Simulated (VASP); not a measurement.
# FeGe2 with PBEsol + U: from relaxation to properties

Wanted: the relaxed cell of FeGe2 and its properties. The steps: magnetic order: ferromagnetic, magnetic order: antiferromagnetic within the cell, magnetic order: antiferromagnetic, q = (0, 0, 1/2), magnetic order: antiferromagnetic, q = (1/2, 1/2, 1/2), magnetic order: antiferromagnetic, q = (1/2, 0, 0), the orders side by side, full relaxation (PBEsol + U), second relaxation, density, ELF and potential (PBEsol + U), band structure (PBEsol + U), total and projected DOS (PBEsol + U), field gradients at the nuclei (PBEsol + U) and vibrations at Γ (PBEsol + U). The start is a computed cell from the Materials Project.

Method: PBEsol, DFT+U (Fe d 5 eV), spin-polarised from a ferromagnetic start; plane waves and PAW (Fe, Ge_d), in the first sound run; inputs show where later runs differ, in VASP 6.6.1.

Experimental background.

For FeGe2, tetragonal Al2Cu type (bulk crystal), “Frustration-induced diffusive scattering anomaly and dimension change in rm FeGe2” (2021, arxiv:2108.06882) quotes earlier work: moment of Fe (ordered moment per Fe atom, in the basal plane) 1.2 μB [literature value quoted in the introduction; measurement temperature not given, exact …].

This is a report of a sequence of runs, with most program output left out.

## 1. Set-up

Symmetry: I4/mcm, No. 140, tetragonal system. Conventional cell: a = 5.919 Å, b = 5.919 Å, c = 4.903 Å, α = 90.00°, β = 90.00°, γ = 90.00°. Nearest to Fe lie 2 Fe at 2.45 Å and 8 Ge at 2.55 Å. Nearest to Ge lie 4 Fe at 2.55 Å and 1 Ge at 2.59 Å. Farther neighbours are not listed.

## 2. Magnetic order: ferromagnetic

The properties of a magnet depend on its order, so a few collinear patterns are compared first on the cell as listed, beginning with all moments parallel. PBEsol restores the gradient expansion of exchange and is tuned for the cells of solids. A Hubbard U penalises fractional filling of the localised shell, which semilocal functionals favour.

INCAR

```
SYSTEM = FeGe2
PREC = Accurate
ENCUT = 410
EDIFF = 1E-06
NELM = 100
ISMEAR = 0
SIGMA = 0.05
LREAL = .FALSE.
ALGO = Normal
GGA = PS
NBANDS = 51
ISPIN = 2
MAGMOM = 3 3 0 0 0 0
LDAU = .TRUE.
LDAUTYPE = 2
LDAUL = 2 -1
LDAUU = 5 0
LDAUJ = 0 0
LDAUPRINT = 1
LASPH = .TRUE.
LMAXMIX = 4
LORBIT = 11
LWAVE = .FALSE.
LCHARG = .FALSE.
KPAR = 8
ISIF = 2
```

POSCAR

```
FeGe2
1.0
   -2.9595565636      2.9595565636      2.4514030100
    2.9595565636     -2.9595565636      2.4514030100
    2.9595565636      2.9595565636     -2.4514030100
Fe Ge
2 4
Direct
    0.7500000000      0.7500000000      0.0000000000
    0.2500000000      0.2500000000      0.0000000000
    0.1548926100      0.6548926100      0.8097852200
    0.3451073900      0.1548926100      0.5000000000
    0.6548926100      0.8451073900      0.5000000000
    0.8451073900      0.3451073900      0.1902147800
```

KPOINTS

```
Automatic mesh
0
Gamma
6 6 6
0 0 0
```

The projector-augmented-wave data sets are Fe and Ge_d (PBE family, release 64).

Started as:

```bash
$ mpirun -np 8 vasp_std
```

Run time: 33 s. Hardware: 8 MPI ranks of Intel Xeon 6975P-C (Granite Rapids), shared host; peak memory 2.5 GiB; 3.6 min of CPU time.

The k-mesh is coarse for a metal. A U on the itinerant d states of such a compound is hard to justify; it moves the bands at the Fermi level and favours large moments. The PAW data sets were made with PBE, which is usual practice but a small mismatch for other functionals. At this level the cell is under a pressure of 6.9 GPa, so at these settings it is away from equilibrium.

Numbers from this step:

```
SCF cycles                                        : 23
electrons                                         : 72
bands                                             : 51
irreducible k-points                              : 30
symmetry operations                               : 16
free energy (TOTEN)                               : -29.91 eV
energy at zero smearing                           : -29.91 eV
Fermi energy                                      : 7.870 eV
pressure                                          : 6.887 GPa
moment of the cell, from the last line of the log : 5.036 μB
metallic                                          : yes
```

Spin moment in the PAW sphere by atom:

```csv
atom,spin moment in the PAW sphere (μB)
Fe1,2.88
Fe2,2.88
Ge3,-0.10
Ge4,-0.10
Ge5,-0.10
Ge6,-0.10
```

The run ends ferromagnetic with a largest moment of 2.88 μB, and the mesh shows no gap.

## 3. Magnetic order: antiferromagnetic within the cell

This step: PBEsol, DFT+U (Fe d 5 eV), spin-polarised from an antiferromagnetic start; plane waves and PAW (Fe, Ge_d) (VASP 6.6.1).

Next, a pattern with opposite moments.

INCAR, as its differences from that of step 2:

```diff
@@ -10,5 +10,5 @@
 GGA = PS
-NBANDS = 51
+NBANDS = 47
 ISPIN = 2
-MAGMOM = 3 3 0 0 0 0
+MAGMOM = 3 -3 0 0 0 0
 LDAU = .TRUE.
```

POSCAR is that of step 2.

KPOINTS is that of step 2.

Started as:

```bash
$ mpirun -np 8 vasp_std
```

The job ended after 44 s (8 MPI ranks; peak memory 2.5 GiB; 4.8 min of CPU time).

At this level the cell is under a pressure of 7.0 GPa, so at these settings it is away from equilibrium.

Numbers from this step:

```yaml
scf_cycles: 31
bands: 47
free_energy_toten: -29.60 eV
energy_at_zero_smearing: -29.60 eV
fermi_energy: 7.839 eV
pressure: 7.044 GPa
```

Spin moment in the PAW sphere by atom:

```csv
atom,spin moment in the PAW sphere (μB)
Fe1,2.70
Fe2,-2.70
Ge3,0.00
Ge4,0.00
Ge5,0.00
Ge6,0.00
```

Force by atom:

```csv
atom,x (eV/Å),y (eV/Å),z (eV/Å),size
Fe1,0.000,0.000,0.000,0.000
Fe2,0.000,0.000,0.000,0.000
Ge3,0.118,0.118,0.000,0.167
Ge4,0.118,-0.118,0.000,0.167
Ge5,-0.118,0.118,0.000,0.167
Ge6,-0.118,-0.118,0.000,0.167
```

The energy lies +52.0 meV an atom from the first pattern. The run ends antiferromagnetic with a largest moment of 2.70 μB, and the mesh shows no gap.

## 4. Magnetic order: antiferromagnetic, q = (0, 0, 1/2)

System of this step: FeGe2. The structure is tetragonal, space group I4/mcm (No. 140). The conventional cell has a = 5.919 Å, b = 5.919 Å, c = 4.903 Å, α = 90.00°, β = 90.00°, γ = 90.00°. Fe has 2 Fe at 2.45 Å and 8 Ge at 2.55 Å nearest. Nearest to Ge lie 4 Fe at 2.55 Å and 1 Ge at 2.59 Å. Nearest to Ge lie 4 Fe at 2.55 Å and 1 Ge at 2.59 Å. Farther neighbours are not listed.

Next, a pattern with opposite moments, which needs a doubled cell; q is given in the reciprocal vectors of the primitive cell.

INCAR, as its differences from that of step 3:

```diff
@@ -10,5 +10,5 @@
 GGA = PS
-NBANDS = 47
+NBANDS = 95
 ISPIN = 2
-MAGMOM = 3 -3 0 0 0 0
+MAGMOM = 3 -3 3 -3 0 0 0 0 0 0 0 0
 LDAU = .TRUE.
```

POSCAR

```
FeGe2
1.0
   -2.9595565636      2.9595565636      2.4514030100
    2.9595565636     -2.9595565636      2.4514030100
    5.9191131272      5.9191131272     -4.9028060200
Fe Ge
4 8
Direct
    0.7500000000      0.7500000000      0.0000000000
    0.7500000000      0.7500000000      0.5000000000
    0.2500000000      0.2500000000      0.0000000000
    0.2500000000      0.2500000000      0.5000000000
    0.1548926100      0.6548926100      0.4048926100
    0.1548926100      0.6548926100      0.9048926100
    0.3451073900      0.1548926100      0.2500000000
    0.3451073900      0.1548926100      0.7500000000
    0.6548926100      0.8451073900      0.2500000000
    0.6548926100      0.8451073900      0.7500000000
    0.8451073900      0.3451073900      0.0951073900
    0.8451073900      0.3451073900      0.5951073900
```

KPOINTS is that of step 3.

Started as:

```bash
$ mpirun -np 8 vasp_std
```

Run time: 3.5 min. Hardware: 8 MPI ranks; peak memory 6.9 GiB.

At this level the cell is under a pressure of 5.2 GPa, so at these settings it is away from equilibrium.

Numbers from this step:

| Item | Value |
| --- | --- |
| SCF cycles | 22 |
| electrons | 144 |
| bands | 95 |
| irreducible k-points | 52 |
| symmetry operations | 8 |
| free energy (TOTEN) | -60.3091 eV |
| energy at zero smearing | -60.3067 eV |
| Fermi energy | 8.060 eV |
| pressure | 5.221 GPa |

Spin moment in the PAW sphere by atom:

```csv
atom,spin moment in the PAW sphere (μB)
Fe1,2.73
Fe2,-2.73
Fe3,2.73
Fe4,-2.73
Ge5,0.09
Ge6,-0.09
Ge7,0.00
Ge8,0.00
Ge9,0.00
Ge10,0.00
Ge11,-0.09
Ge12,0.09
```

Force by atom:

```csv
atom,x (eV/Å),y (eV/Å),z (eV/Å),size
Fe1,0.000,0.000,0.000,0.000
Fe2,0.000,0.000,0.000,0.000
Fe3,0.000,0.000,0.000,0.000
Fe4,0.000,0.000,0.000,0.000
Ge5,0.045,0.045,0.000,0.064
Ge6,0.045,0.045,0.000,0.064
Ge7,-0.093,0.093,0.000,0.131
Ge8,-0.093,0.093,0.000,0.131
Ge9,0.093,-0.093,0.000,0.131
Ge10,0.093,-0.093,0.000,0.131
Ge11,-0.045,-0.045,0.000,0.064
Ge12,-0.045,-0.045,0.000,0.064
```

The energy lies -40.6 meV an atom from the first pattern. The run ends antiferromagnetic with a largest moment of 2.73 μB, and the mesh shows no gap.

## 5. Magnetic order: antiferromagnetic, q = (1/2, 1/2, 1/2)

INCAR is that of step 4.

POSCAR

```
FeGe2
1.0
    0.0000000000      0.0000000000      4.9028060200
    0.0000000000      5.9191131272      0.0000000000
   -5.9191131272      0.0000000000      0.0000000000
Fe Ge
4 8
Direct
    0.7500000000      0.0000000000      0.0000000000
    0.2500000000      0.5000000000      0.5000000000
    0.2500000000      0.0000000000      0.0000000000
    0.7500000000      0.5000000000      0.5000000000
    0.0000000000      0.1548926100      0.3451073900
    0.5000000000      0.6548926100      0.8451073900
    0.0000000000      0.3451073900      0.8451073900
    0.5000000000      0.8451073900      0.3451073900
    0.5000000000      0.1548926100      0.6548926100
    0.0000000000      0.6548926100      0.1548926100
    0.5000000000      0.3451073900      0.1548926100
    0.0000000000      0.8451073900      0.6548926100
```

KPOINTS

```
Automatic mesh
0
Gamma
5 4 4
0 0 0
```

Started as:

```bash
$ mpirun -np 8 vasp_std
```

Wall time 69 s (8 MPI ranks); peak memory 3.5 GiB.

This step gave:

- SCF cycles: 20
- irreducible k-points: 18
- symmetry operations: 16
- free energy (TOTEN): -60.5402 eV
- energy at zero smearing: -60.5367 eV
- Fermi energy: 8.039 eV
- pressure: 5.236 GPa

Spin moment in the PAW sphere by atom:

```csv
atom,spin moment in the PAW sphere (μB)
Fe1,2.75
Fe2,-2.75
Fe3,2.75
Fe4,-2.75
Ge5,0.00
Ge6,0.00
Ge7,0.00
Ge8,0.00
Ge9,0.00
Ge10,0.00
Ge11,0.00
Ge12,0.00
```

The energy lies -59.8 meV an atom from the first pattern. The run ends antiferromagnetic with a largest moment of 2.75 μB, and the mesh shows no gap.

## 6. Magnetic order: antiferromagnetic, q = (1/2, 0, 0)

INCAR is that of step 5.

POSCAR

```
FeGe2
1.0
   -5.9191131272      5.9191131272      4.9028060200
    2.9595565636     -2.9595565636      2.4514030100
    2.9595565636      2.9595565636     -2.4514030100
Fe Ge
4 8
Direct
    0.3750000000      0.7500000000      0.0000000000
    0.8750000000      0.7500000000      0.0000000000
    0.1250000000      0.2500000000      0.0000000000
    0.6250000000      0.2500000000      0.0000000000
    0.0774463050      0.6548926100      0.8097852200
    0.5774463050      0.6548926100      0.8097852200
    0.1725536950      0.1548926100      0.5000000000
    0.6725536950      0.1548926100      0.5000000000
    0.3274463050      0.8451073900      0.5000000000
    0.8274463050      0.8451073900      0.5000000000
    0.4225536950      0.3451073900      0.1902147800
    0.9225536950      0.3451073900      0.1902147800
```

KPOINTS

```
Automatic mesh
0
Gamma
6 6 6
0 0 0
```

Started as:

```bash
$ mpirun -np 8 vasp_std
```

Wall time 18 min (8 MPI ranks); peak memory 12 GiB; 2.1 h of CPU time.

At this level the cell is under a pressure of 7.3 GPa, so at these settings it is away from equilibrium.

This step gave:

```yaml
scf_cycles: 64
irreducible_k_points: 112
symmetry_operations: 2
free_energy_toten: -59.7515 eV
energy_at_zero_smearing: -59.7493 eV
fermi_energy: 7.985 eV
pressure: 7.313 GPa
```

Spin moment in the PAW sphere by atom:

```csv
atom,spin moment in the PAW sphere (μB)
Fe1,2.70
Fe2,-2.70
Fe3,2.70
Fe4,-2.70
Ge5,-0.03
Ge6,0.03
Ge7,-0.07
Ge8,0.07
Ge9,-0.07
Ge10,0.07
Ge11,-0.03
Ge12,0.03
```

Force by atom:

```csv
atom,x (eV/Å),y (eV/Å),z (eV/Å),size
Fe1,0.024,-0.006,-0.341,0.342
Fe2,0.024,-0.006,-0.341,0.342
Fe3,-0.024,0.006,0.341,0.342
Fe4,-0.024,0.006,0.341,0.342
Ge5,0.007,-0.149,-0.076,0.167
Ge6,0.007,-0.149,-0.076,0.167
Ge7,-0.146,0.030,-0.072,0.166
Ge8,-0.146,0.030,-0.072,0.166
Ge9,0.146,-0.030,0.072,0.166
Ge10,0.146,-0.030,0.072,0.166
Ge11,-0.007,0.149,0.076,0.167
Ge12,-0.007,0.149,0.076,0.167
```

The energy lies +5.8 meV an atom from the first pattern. The run ends antiferromagnetic with a largest moment of 2.70 μB, and the mesh shows no gap.

## 7. The orders side by side

This step: collinear orders at PBEsol, DFT+U (Fe d 5 eV); plane waves and PAW (VASP 6.6.1).

No new run; the numbers come from the runs before.

Patterns, by row:

```csv
start,atoms,energy less that of the first (meV/atom),largest site moment (μB),end state
ferromagnetic,6,0,2.88,ferromagnetic
antiferromagnetic within the cell,6,52,2.7,antiferromagnetic
"antiferromagnetic, q = (0, 0, 1/2)",12,-40.6,2.73,antiferromagnetic
"antiferromagnetic, q = (1/2, 1/2, 1/2)",12,-59.8,2.75,antiferromagnetic
"antiferromagnetic, q = (1/2, 0, 0)",12,5.8,2.7,antiferromagnetic
```

The session goes on in the lowest magnetic state found: antiferromagnetic, q = (1/2, 1/2, 1/2). The next one lies 19.2 meV an atom higher.

## 8. Full relaxation (PBEsol + U)

This step: PBEsol, DFT+U (Fe d 5 eV), spin-polarised from an antiferromagnetic start; plane waves and PAW (Fe, Ge_d) (VASP 6.6.1).

Properties are meant for the cell that this level of theory prefers, so cell and atoms are relaxed first (ISIF = 3) until forces and stress are small; EDIFFG sets the threshold.

INCAR, as its differences from that of step 6:

```diff
@@ -12,3 +12,3 @@
 ISPIN = 2
-MAGMOM = 3 -3 3 -3 0 0 0 0 0 0 0 0
+MAGMOM = 2.75 -2.75 2.75 -2.75 0 0 0 0 0 0 0 0
 LDAU = .TRUE.
@@ -25,2 +25,5 @@
 KPAR = 8
-ISIF = 2
+IBRION = 2
+NSW = 60
+ISIF = 3
+EDIFFG = -0.01
```

POSCAR

```
FeGe2
1.0
    0.0000000000      0.0000000000      4.9028060200
    0.0000000000      5.9191131272      0.0000000000
   -5.9191131272      0.0000000000      0.0000000000
Fe Ge
4 8
Direct
    0.7500000000      0.0000000000      0.0000000000
    0.2500000000      0.5000000000      0.5000000000
    0.2500000000      0.0000000000      0.0000000000
    0.7500000000      0.5000000000      0.5000000000
    0.0000000000      0.1548926100      0.3451073900
    0.5000000000      0.6548926100      0.8451073900
    0.0000000000      0.3451073900      0.8451073900
    0.5000000000      0.8451073900      0.3451073900
    0.5000000000      0.1548926100      0.6548926100
    0.0000000000      0.6548926100      0.1548926100
    0.5000000000      0.3451073900      0.1548926100
    0.0000000000      0.8451073900      0.6548926100
```

KPOINTS

```
Automatic mesh
0
Gamma
5 4 4
0 0 0
```

Started as:

```bash
$ mpirun -np 8 vasp_std
```

Elapsed: 5.5 min, on 8 MPI ranks; peak memory 3.8 GiB.

The magnetic order is the lowest of the few collinear ones that converged above; longer or canted patterns were not tried. The cell is doubled for it, so bands and modes from the zone boundary of the chemical cell fold onto Γ and the labels are those of the larger cell. The run keeps the 16 symmetry operations of its start, so it cannot find a distortion of lower symmetry.

The steps of the relaxation:

```csv
step,energy less that of the first step (eV),largest force (eV/Å),pressure (GPa),volume (Å³)
1,0.0000,0.0350,5.24,171.77
2,-0.1604,0.0683,-0.71,183.67
3,-0.1634,0.0683,-0.02,182.13
4,-0.1634,0.0678,-0.05,182.34
5,-0.1667,0.0427,-0.12,182.37
6,-0.1675,0.0224,-0.12,182.39
7,-0.1677,0.0071,0.04,182.05
8,-0.1677,0.0055,0.09,182.02
9,-0.1677,0.0067,0.01,182.04
```

```csv
cell as run,before,after,change
a (Å),4.903,4.963,+1.2 %
b (Å),5.919,6.056,+2.3 %
c (Å),5.919,6.056,+2.3 %
volume (Å³/atom),14.31,15.17,+6.0 %
```

The relaxed structure:

```xyz
12
Lattice="0.0000 0.0000 4.9627 0.0000 6.0565 0.0000 -6.0565 0.0000 0.0000" Properties=species:S:1:pos:R:3 pbc="T T T"
Fe    0.0000    0.0000    3.7220
Fe   -3.0282    3.0282    1.2407
Fe    0.0000    0.0000    1.2407
Fe   -3.0282    3.0282    3.7220
Ge   -2.0966    0.9316    0.0000
Ge   -5.1249    3.9599    2.4814
Ge   -5.1249    2.0966    0.0000
Ge   -2.0966    5.1249    2.4814
Ge   -3.9599    0.9316    2.4814
Ge   -0.9316    3.9599    0.0000
Ge   -0.9316    2.0966    2.4814
Ge   -3.9599    5.1249    0.0000
```

This step gave:

```
irreducible k-points            : 18
symmetry operations             : 16
free energy (TOTEN)             : -60.7079 eV
energy at zero smearing         : -60.7051 eV
Fermi energy                    : 7.384 eV
pressure                        : 0.009276 GPa
SCF cycles over all ionic steps : 84
```

Spin moment in the PAW sphere by atom:

```csv
atom,spin moment in the PAW sphere (μB)
Fe1,2.89
Fe2,-2.89
Fe3,2.89
Fe4,-2.89
Ge5,0.00
Ge6,0.00
Ge7,0.00
Ge8,0.00
Ge9,0.00
Ge10,0.00
Ge11,0.00
Ge12,0.00
```

It ends with a largest force of 0.007 eV/Å and a pressure of 0.01 GPa.

## 9. Second relaxation

A relaxation keeps the plane waves of the cell it began with, so it is repeated from the new cell, on a basis made for it.

INCAR is that of step 8.

POSCAR

```
FeGe2
1.0
    0.0000000000      0.0000000000      4.9627019843
    0.0000000000      6.0564872030      0.0000000000
   -6.0564872030      0.0000000000      0.0000000000
Fe Ge
4 8
Direct
    0.7500000000      0.0000000000      0.0000000000
    0.2500000000      0.5000000000      0.5000000000
    0.2500000000      0.0000000000      0.0000000000
    0.7500000000      0.5000000000      0.5000000000
    0.0000000000      0.1538229865      0.3461770135
    0.5000000000      0.6538229865      0.8461770135
    0.0000000000      0.3461770135      0.8461770135
    0.5000000000      0.8461770135      0.3461770135
    0.5000000000      0.1538229865      0.6538229865
    0.0000000000      0.6538229865      0.1538229865
    0.5000000000      0.3461770135      0.1538229865
    0.0000000000      0.8461770135      0.6538229865
```

KPOINTS is that of step 8.

Started as:

```bash
$ mpirun -np 8 vasp_std
```

Elapsed: 1.9 min, on 8 MPI ranks; peak memory 3.9 GiB.

Little changed from the start: no atom moved by 0.005 Å and no cell edge by 0.1 %.

This step gave:

```
free energy (TOTEN)             : -60.7481 eV
energy at zero smearing         : -60.7454 eV
Fermi energy                    : 7.366 eV
pressure                        : -0.001065 GPa
SCF cycles over all ionic steps : 28
```

It ends with a largest force of 0.003 eV/Å and a pressure of 0.00 GPa.

## A fault in the set-up: the electronic cycle stopped too early

The electronic cycle of the single point in step 6 ended like this:

```text
DAV:  62    -0.597514837318E+02    0.27646E-05   -0.21551E-06 32440   0.536E-03    0.571E-02
DAV:  63    -0.597515143277E+02   -0.30596E-04   -0.10306E-05 36322   0.176E-02    0.561E-02
DAV:  64    -0.597515148363E+02   -0.50863E-06   -0.18694E-06 30964   0.552E-03
```

It met EDIFF = 1e-06 eV while the density's residual, rms(c) in the last column, was still 0.0056. EDIFF only tests the change in energy from one step to the next, and that can pause while the density is still moving.

The rerun has a tighter EDIFF. Changes to INCAR:

```diff
-EDIFF = 1E-06
+EDIFF = 1E-09
-NELM = 100
+NELM = 300
-KPAR = 8
+KPAR = 16
```

KPAR shares the k points among the ranks. Started by `mpirun -np 16 vasp_std`, it ends with:

```text
DAV:  66    -0.597522896523E+02    0.18881E-08   -0.29104E-09 35714   0.365E-04    0.394E-05
DAV:  67    -0.597522896541E+02   -0.18445E-08   -0.99161E-10 23027   0.214E-04    0.365E-05
DAV:  68    -0.597522896533E+02    0.78580E-09   -0.78773E-10 23382   0.245E-04
   1 F= -.59752290E+02 E0= -.59749891E+02  d E =-.479801E-02  mag=     0.0000
```

Before and after:

| run | EDIFF (eV) | last rms(c) | energy (eV) | pressure (GPa) | largest atomic moment (μB) | largest force (eV/Å) | wall time |
| --- | --- | --- | --- | --- | --- | --- | --- |
| first run | 1e-06 | 5.6e-03 | -59.7493 | 7.31 | 2.700 | 0.342 | 18 min |
| the same again | 1e-06 | 5.6e-03 | -59.7493 | 7.31 | 2.700 | 0.342 | 12 min |
| test | 1e-08 | 2.3e-05 | -59.7499 | 7.42 | 2.700 | 0.314 | 14 min |
| rerun | 1e-09 | 3.7e-06 | -59.7499 | 7.42 | 2.700 | 0.314 | 15 min |

The last step of the series changes these results by at most 0.0001 eV, 0.01 GPa, 0.001 μB and 0.001 eV/Å, which is about how well the rerun is converged in this setting. The first run was on 8 MPI ranks of Intel Xeon 6975P-C (Granite Rapids), shared host. The new runs used another build of VASP 6.6.1, on 16 MPI ranks of AMD EPYC (Zen 4) in a virtual machine, shared host.

The largest force goes from 0.342 to 0.314 eV/Å (-8.0 %). Single force components change by up to 0.027 eV/Å. These values supersede the first ones. Other numbers and conclusions above still rest on the first settings, and may be off too.

(Continued in part 2 of 2.)

[Lines on the potential files, build, host, timing and source positions are cut from VASP's logs without a mark.]

[Logs are printed without paths, hosts, clocks, repeated set-up lines and the standing remarks that a program may print on its own settings, such as how far it seeks lower states.]

[Hosts, paths, dates, database ids (printed as entryN), source tags and the programs' standing remarks are cut or masked in the printed files.]

[In band tables of VASP the shares of atoms and orbitals are scaled to a sum of 1 inside the atoms' spheres.]
